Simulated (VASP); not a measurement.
# LiNbO3 (Pm-3m) in VASP: further runs

Runs on LiNbO3. Level: PBE. Tasks: G0W0 quasiparticle levels.

Program: VASP 6.6.1. These are calculated values, not measurements. Logs are shortened: lines on timing, memory, paths and dates and some standing lists are left out, and cuts for length are marked.

## (1) The cell of the first run

The structure is cubic, space group Pm-3m (No. 221). Conventional cell: a = 3.933 Å, b = 3.933 Å, c = 3.933 Å, α = 90.00°, β = 90.00°, γ = 90.00°. Within 3.7 Å of Li (site symmetry m-3m) lie 12 O at 2.78 Å and 8 Nb at 3.41 Å. Nb (site symmetry m-3m) has 6 O at 1.97 Å within 2.6 Å. Within 2.6 Å of O (site symmetry 4/mmm) lie 2 Nb at 1.97 Å.

## (2) G0W0 quasiparticle levels, PBE

POSCAR

```
LiNbO3
1.0
    3.9331683584      0.0000000000      0.0000000000
    0.0000000000      3.9331683584      0.0000000000
    0.0000000000      0.0000000000      3.9331683584
Li Nb O
1 1 3
Direct
    0.0000000000      0.0000000000      0.0000000000
    0.5000000000      0.5000000000      0.5000000000
    0.5000000000      0.5000000000      0.0000000000
    0.5000000000      0.0000000000      0.5000000000
    0.0000000000      0.5000000000      0.5000000000
```

INCAR.step1

```
SYSTEM = LiNbO3
ALGO = Normal
EDIFF = 1E-8
ENCUT = 500
GGA = PE
ISMEAR = 0
LASPH = .TRUE.
LCHARG = .FALSE.
LREAL = .FALSE.
LWAVE = .TRUE.
NELM = 100
PREC = Accurate
SIGMA = 0.01
```

INCAR.step2

```
SYSTEM = LiNbO3
ALGO = Exact
EDIFF = 1E-8
ENCUT = 500
GGA = PE
ISMEAR = 0
ISTART = 1
LASPH = .TRUE.
LCHARG = .FALSE.
LOPTICS = .TRUE.
LREAL = .FALSE.
LWAVE = .TRUE.
NBANDS = 96
NELM = 1
PREC = Accurate
SIGMA = 0.01
```

INCAR.step3

```
SYSTEM = LiNbO3
ALGO = EVGW0
EDIFF = 1E-8
ENCUT = 500
ENCUTGW = 150.0
GGA = PE
ISMEAR = 0
ISTART = 1
LASPH = .TRUE.
LCHARG = .FALSE.
LREAL = .FALSE.
LWAVE = .FALSE.
NBANDS = 96
NBANDSGW = 24
NELMGW = 1
NOMEGA = 48
PREC = Accurate
PRECFOCK = Fast
SIGMA = 0.01
```

KPOINTS

```
k-points
0
G
  6 6 6
  0 0 0
```

Potentials or basis: VASP PAW PBE potentials, release 64 (Li_GW, Nb_sv_GW, O_GW).

The run is started by

```bash
$ cat potpaw_PBE.64/Li_GW/POTCAR potpaw_PBE.64/Nb_sv_GW/POTCAR potpaw_PBE.64/O_GW/POTCAR > POTCAR
$ cp INCAR.step1 INCAR
$ mpirun -np 1 vasp_std > vasp.out
$ cp INCAR.step2 INCAR
$ mpirun -np 1 vasp_std > vasp.out
$ cp INCAR.step3 INCAR
$ mpirun -np 1 vasp_std > vasp.out
```

OUTCAR:

```text
SYSTEM = LiNbO3
   EDIFF = 1E-8
   ENCUT = 500
   ENCUTGW = 150.0
   GGA = PE
   ISMEAR = 0
   ISTART = 1
   LASPH = .TRUE.
   LREAL = .FALSE.
   NELMGW = 1
   PREC = Accurate
   PRECFOCK = Fast

 ion  position               nearest neighbor table
   1  0.000  0.000  0.000-
   2  0.500  0.500  0.500-   3 1.97   4 1.97   5 1.97   3 1.97   4 1.97   5 1.97
   3  0.500  0.500  0.000-   2 1.97   2 1.97
   4  0.500  0.000  0.500-   2 1.97   2 1.97
   5  0.000  0.500  0.500-   2 1.97   2 1.97

  LATTYP: Found a simple cubic cell.
 ALAT       =     3.9331683584

  Lattice vectors:

 A1 = (   3.9331683584,   0.0000000000,   0.0000000000)
 A2 = (   0.0000000000,   3.9331683584,   0.0000000000)
 A3 = (   0.0000000000,   0.0000000000,   3.9331683584)

Analysis of symmetry for initial positions (statically):
=====================================================================
 Subroutine PRICEL returns:
 Original cell was already a primitive cell.

 Routine SETGRP: Setting up the symmetry group for a
 simple cubic supercell.

 Subroutine GETGRP returns: Found 48 space group operations
 (whereof 48 operations were pure point group operations)
 out of a pool of 48 trial point group operations.

The static configuration has the point symmetry O_h .

Analysis of symmetry for dynamics (positions and initial velocities):
=====================================================================
 Subroutine PRICEL returns:
 Original cell was already a primitive cell.

 Routine SETGRP: Setting up the symmetry group for a
 simple cubic supercell.

 Subroutine GETGRP returns: Found 48 space group operations
 (whereof 48 operations were pure point group operations)
 out of a pool of 48 trial point group operations.

The dynamic configuration has the point symmetry O_h .

 Subroutine INISYM returns: Found 48 space group operations
 (whereof 48 operations are pure point group operations),
 and found     1 'primitive' translations

----------------------------------------------------------------------------------------

                                     Primitive cell

  volume of cell :      60.8454

  direct lattice vectors                    reciprocal lattice vectors
     3.933168358  0.000000000  0.000000000     0.254247952  0.000000000  0.000000000
     0.000000000  3.933168358  0.000000000     0.000000000  0.254247952  0.000000000
     0.000000000  0.000000000  3.933168358     0.000000000  0.000000000  0.254247952

  length of vectors
     3.933168358  3.933168358  3.933168358     0.254247952  0.254247952  0.254247952

  position of ions in fractional coordinates (direct lattice)
     0.000000000  0.000000000  0.000000000
     0.500000000  0.500000000  0.500000000
     0.500000000  0.500000000  0.000000000
     0.500000000  0.000000000  0.500000000
     0.000000000  0.500000000  0.500000000

  ion indices of the primitive-cell ions
   primitive index   ion index
                 1           1
                 2           2
                 3           3
                 4           4
                 5           5

----------------------------------------------------------------------------------------

 KPOINTS: k-points

Automatic generation of k-mesh.
 Grid dimensions read from file:
 generate k-points for:    6    6    6

 Generating k-lattice:

  Cartesian coordinates                     Fractional coordinates (reciprocal lattice)
     0.042374659  0.000000000  0.000000000     0.166666667  0.000000000  0.000000000
     0.000000000  0.042374659  0.000000000     0.000000000  0.166666667  0.000000000
     0.000000000  0.000000000  0.042374659     0.000000000  0.000000000  0.166666667

  Length of vectors
     0.042374659  0.042374659  0.042374659

  Shift w.r.t. Gamma in fractional coordinates (k-lattice)
     0.000000000  0.000000000  0.000000000

 Subroutine IBZKPT returns following result:
 ===========================================

 Found     20 irreducible k-points:

 Following reciprocal coordinates:
            Coordinates               Weight
  0.000000  0.000000  0.000000      1.000000
  0.166667  0.000000  0.000000      6.000000
  0.333333  0.000000  0.000000      6.000000
  0.500000  0.000000  0.000000      3.000000
  0.166667  0.166667  0.000000     12.000000
  0.333333  0.166667  0.000000     24.000000
[... 12 lines left out ...]
  0.500000  0.500000  0.333333      6.000000
  0.500000  0.500000  0.500000      1.000000
   k-points           NKPTS =     20   k-points in BZ     NKDIM =    216   number of bands    NBANDS=     96
   number of dos      NEDOS =    301   number of ions     NIONS =      5
   total plane-waves  NPLWV =  27000
   dimension x,y,z NGX =    30 NGY =   30 NGZ =   30
   dimension x,y,z NGXF=    60 NGYF=   60 NGZF=   60
   ions per type =               1   1   3
   NGX,Y,Z   is equivalent  to a cutoff of  12.68, 12.68, 12.68 a.u.
   NGXF,Y,Z  is equivalent  to a cutoff of  25.36, 25.36, 25.36 a.u.
 SYSTEM =  LiNbO3
   PREC   = accura    normal or accurate (medium, high low for compatibility)
   ISTART =      1    job   : 0-new  1-cont  2-samecut
   ICHARG =      0    charge: 1-file 2-atom 10-const
   ISPIN  =      1    spin polarized calculation?
   LNONCOLLINEAR =      F non collinear calculations
   LSORBIT =      F    spin-orbit coupling
   LASPH  =      T    aspherical Exc in radial PAW
   ENCUT  =  500.0 eV  36.75 Ry    6.06 a.u.   7.17  7.17  7.17*2*pi/ulx,y,z
   NELM   =     60;   NELMIN=  2; NELMDL=  0     # of ELM steps
   EDIFF  = 0.1E-07   stopping-criterion for ELM
   LREAL  =      F    real-space projection
   EDIFFG = 0.1E-06   stopping-criterion for IOM
   NSW    =      0    number of steps for IOM
   IBRION =     -1    ionic relax: 0-MD 1-quasi-New 2-CG
   NFREE  =      0    steps in history (QN), initial steepest desc. (CG)
   ISIF   =      0    stress and relaxation
   ISYM   =      3    0-nonsym 1-usesym 2-fastsym
   POTIM  = 0.5000    time-step for ionic-motion
   TEBEG  =    0.0;   TEEND  =   0.0 temperature during run
   PSTRESS=    0.0 pullay stress
   NELECT =      32.0000    total number of electrons
   NUPDOWN=      -1.0000    fix difference up-down
   EMIN   =  10.00;   EMAX   =-10.00  energy-range for DOS
   EFERMI =   0.00;   METHOD = LEGACY
   ISMEAR =     0;   SIGMA  =   0.01  broadening in eV -4-tet -1-fermi 0-gaus
   EFERMI_NEDOS =   21; number of points for ismear=-14 and -15
   IALGO  =     38    algorithm
   IMIX   =      4    mixing-type and parameters
     AMIX     =   0.40;   BMIX     =  1.00
     AMIX_MAG =   1.60;   BMIX_MAG =  1.00
  volume/ion in A,a.u.               =      12.17        82.12
  Fermi-wavevector in a.u.,A,eV,Ry     =   1.321445  2.497168 23.758708  1.746216
  Thomas-Fermi vector in A             =   2.451198
   LORBIT       =      0    0 simple, 1 ext, 2 COOP (PROOUT), +10 PAW based schemes
   GGA     = PE    functional components
   LHFCALC =     T    Hartree Fock is set to
   PRECFOCK=fast      Normal, Fast or Accurate (Low or Medium for compatibility)
   ENCUT4O =  -1.0   cutoff for four orbital integrals eV
   NKREDX  =     1    reduce k-point grid by
   NKREDY  =     1    reduce k-point grid by
   NKREDZ  =     1    reduce k-point grid by
   AEXX    =    1.0000 exact exchange contribution
   HFSCREEN=    0.0000 screening length (either q_TF or 0.3 A-1)
   HFSCREENC=   0.0000 screening length for correlation (either q_TF or 0.3 A-1)
   ENCUTFOCK=  -1.0 apply spherical cutoff to Coloumb kernel
   IVDW    =     0    specifies the selected vdW correction
   LEPSILON=     F    determine dielectric tensor
   LRPA    =     F    only Hartree local field effects (RPA)
   LRPAFORCE           =     F    calculate RPA forces
   ENCUTGW             = 150.0    cutoff for response function in eV
   ENCUTGWSOFT         = 120.0    soft cutoff for Coulomb kernel in GW response function in eV
   ENCUTLF             =  -1.0    cutoff for local field effects
   NELMGW              =     1    number of iterations in solving QP/BSE equation
   NELMHF              =     1    number of iterations in the inner HF iteration
   NKREDLFX            =     1    NKREDLFY  =   1   NKREDLFZ  =   1
 non-spin polarized calculation
 Gauss-broadening in eV      SIGMA  =   0.01
  energy-cutoff  :      500.00
  volume of cell :       60.85
 maximum number of plane-waves:      1568
 NGX is ok and might be reduce to    30
  NGX = 16; NGY = 16; NGZ = 16
   NGX = 15   NGY = 15   NGZ = 15
 maximum number of plane-waves:       280

 QP shifts <psi_nk| G(iteration)W_0 |psi_nk>: iteration 1
 for sc-GW calculations column KS-energies equals QP-energies in previous step
 and V_xc(KS)=  KS-energies - (<T + V_ion + V_H > + <T+V_H+V_ion>^1  + <V_x>^1)

 k-point   1 :       0.0000    0.0000    0.0000
  band No.  KS-energies  QP-energies   sigma(KS)   V_xc(KS)     V^pw_x(r,r')   Z            occupation Imag(sigma)

      1     -52.2642     -53.3172     -23.6782     -21.9990     -36.7442       0.6271       2.0000       2.0147
      2     -28.3986     -29.5188     -22.4265     -20.8498     -30.1923       0.7105       2.0000       1.2073
      3     -28.3986     -29.5188     -22.4265     -20.8498     -30.1923       0.7105       2.0000       1.2073
      4     -28.3986     -29.5188     -22.4265     -20.8498     -30.1923       0.7105       2.0000       1.2073
      5     -14.9598     -16.0922     -20.9206     -19.1411     -30.7271       0.6363       2.0000       1.5914
      6     -14.4626     -15.5544     -21.6709     -19.9543     -31.4100       0.6360       2.0000       1.5356
[... 16 lines left out ...]
     23      13.6578      14.7215      -7.5688      -8.9048      -3.3002       0.7962       0.0000      -0.4481
     24      13.6578      14.7215      -7.5688      -8.9048      -3.3002       0.7962       0.0000      -0.4481

 k-point   2 :       0.1667    0.0000    0.0000
  band No.  KS-energies  QP-energies   sigma(KS)   V_xc(KS)     V^pw_x(r,r')   Z            occupation Imag(sigma)

      1     -52.2634     -53.3161     -23.6763     -21.9994     -36.7440       0.6278       2.0000       2.0146
      2     -28.4421     -29.5408     -22.3806     -20.8212     -30.2175       0.7046       2.0000       1.2286
      3     -28.3972     -29.5165     -22.4259     -20.8514     -30.1890       0.7109       2.0000       1.2039
      4     -28.3972     -29.5165     -22.4259     -20.8514     -30.1890       0.7109       2.0000       1.2039
      5     -14.8678     -15.9997     -21.0214     -19.2439     -30.7975       0.6368       2.0000       1.5782
      6     -14.4570     -15.5495     -21.6803     -19.9637     -31.4176       0.6364       2.0000       1.5342
[... 16 lines left out ...]
     23      12.2865      13.1249      -7.8062      -8.8515      -3.7544       0.8021       0.0000      -0.3805
     24      13.5083      14.5424      -7.2159      -8.5090      -3.0082       0.7997       0.0000      -0.4444

 k-point   3 :       0.3333    0.0000    0.0000
  band No.  KS-energies  QP-energies   sigma(KS)   V_xc(KS)     V^pw_x(r,r')   Z            occupation Imag(sigma)

      1     -52.2618     -53.3141     -23.6725     -22.0004     -36.7435       0.6293       2.0000       2.0144
      2     -28.5266     -29.5915     -22.2917     -20.7669     -30.2674       0.6984       2.0000       1.2669
      3     -28.3942     -29.5110     -22.4247     -20.8543     -30.1832       0.7111       2.0000       1.1972
      4     -28.3942     -29.5110     -22.4247     -20.8543     -30.1832       0.7111       2.0000       1.1972
      5     -14.7875     -15.9084     -21.1702     -19.4069     -30.9465       0.6357       2.0000       1.5667
      6     -14.4465     -15.5395     -21.6986     -19.9829     -31.4327       0.6371       2.0000       1.5315
[... 442 lines left out ...]
      1     -52.2564     -53.3116     -23.6562     -22.0054     -36.7406       0.6392       2.0000       2.0130
      2     -28.5563     -29.5950     -22.2472     -20.7548     -30.2752       0.6960       2.0000       1.2630
      3     -28.5563     -29.5950     -22.2472     -20.7548     -30.2752       0.6960       2.0000       1.2630
      4     -28.5136     -29.5719     -22.2895     -20.7819     -30.2469       0.7020       2.0000       1.2422
      5     -13.6433     -14.8297     -22.0749     -20.2667     -31.3049       0.6561       2.0000       1.4172
      6     -13.2878     -14.5160     -22.3153     -20.4741     -31.3514       0.6671       2.0000       1.3695
[... 16 lines left out ...]
     23      12.4465      13.4737      -8.4001      -9.6985      -4.2875       0.7912       0.0000      -0.4151
     24      13.1570      14.9939     -18.0794     -20.5875     -12.7823       0.7324       0.0000      -0.6520

 k-point  20 :       0.5000    0.5000    0.5000
  band No.  KS-energies  QP-energies   sigma(KS)   V_xc(KS)     V^pw_x(r,r')   Z            occupation Imag(sigma)

      1     -52.2559     -53.3095     -23.6541     -22.0062     -36.7400       0.6394       2.0000       2.0128
      2     -28.5547     -29.5919     -22.2470     -20.7569     -30.2727       0.6960       2.0000       1.2599
      3     -28.5547     -29.5919     -22.2470     -20.7569     -30.2727       0.6960       2.0000       1.2599
      4     -28.5547     -29.5919     -22.2470     -20.7569     -30.2727       0.6960       2.0000       1.2599
      5     -13.2797     -14.5075     -22.3313     -20.4914     -31.3674       0.6673       2.0000       1.3684
      6     -13.2797     -14.5075     -22.3313     -20.4914     -31.3674       0.6673       2.0000       1.3684
[... 16 lines left out ...]
     23      12.5145      13.5765      -8.6795     -10.0256      -4.5458       0.7890       0.0000      -0.4268
     24      14.1893      16.1842     -19.0323     -21.7221     -13.3436       0.7417       0.0000      -0.7871
```

Wall time 46 min (1 thread of Intel Xeon Platinum 8488C (Sapphire Rapids), shared host); peak memory 1.2 GiB.

Results:

- Quasiparticle gap: 3.07 eV
- Least direct quasiparticle gap: 3.90 eV
- Band gap of the starting levels on the mesh: 1.73 eV
- Least direct gap of the starting levels on the mesh: 2.52 eV

Caveat: screening cutoff and mesh are small and nothing is extrapolated, so the quasiparticle values aren't converged.

(Part 1 of 2 ends here.)

Checking the settings:

There is a warning in the output of one of the VASP runs behind these results (LiNbO3, GW on PBE, 6×6×6 mesh):

```
Automatic setting of frequency mesh for GW failed. Frequency mesh
properly not suitable for determining QP energies. Consider
increasing number of kpoints.
```

The frequency grid, with NOMEGA = 48 and OMEGAMAX left to VASP, is too coarse for a Kohn–Sham gap of 1.73 eV. The warning speaks of k-points, but it appears when OMEGAMAX/NOMEGA is more than about half the Kohn–Sham gap, and a denser frequency grid ends it on the same k mesh.

So the calculation was run again with these lines in the INCAR, all else as before:

```
NOMEGA = 96
OMEGAMAX = 30
```

The warning no longer appears. A third run, with NOMEGA = 192, tests whether that is enough.

|  | first run | second run | third run |
| --- | --- | --- | --- |
| quasiparticle gap (eV) | 3.07 | 2.91 | 2.89 |
| least direct quasiparticle gap (eV) | 3.90 | 3.74 | 3.72 |

The coarse grid made the gap 0.16 eV wider than the second run's. Refining further moves it by only 0.02 eV, so about 2.89 eV is the value to keep from these settings. The k mesh, the bands and the response cutoff are unchanged, so this says nothing about their convergence.

All runs used VASP 6.6.1, the later ones in a build with local bug fixes that don't change this comparison. The second took 69 min on one core of an Intel Xeon Platinum 8375C, on a shared host.
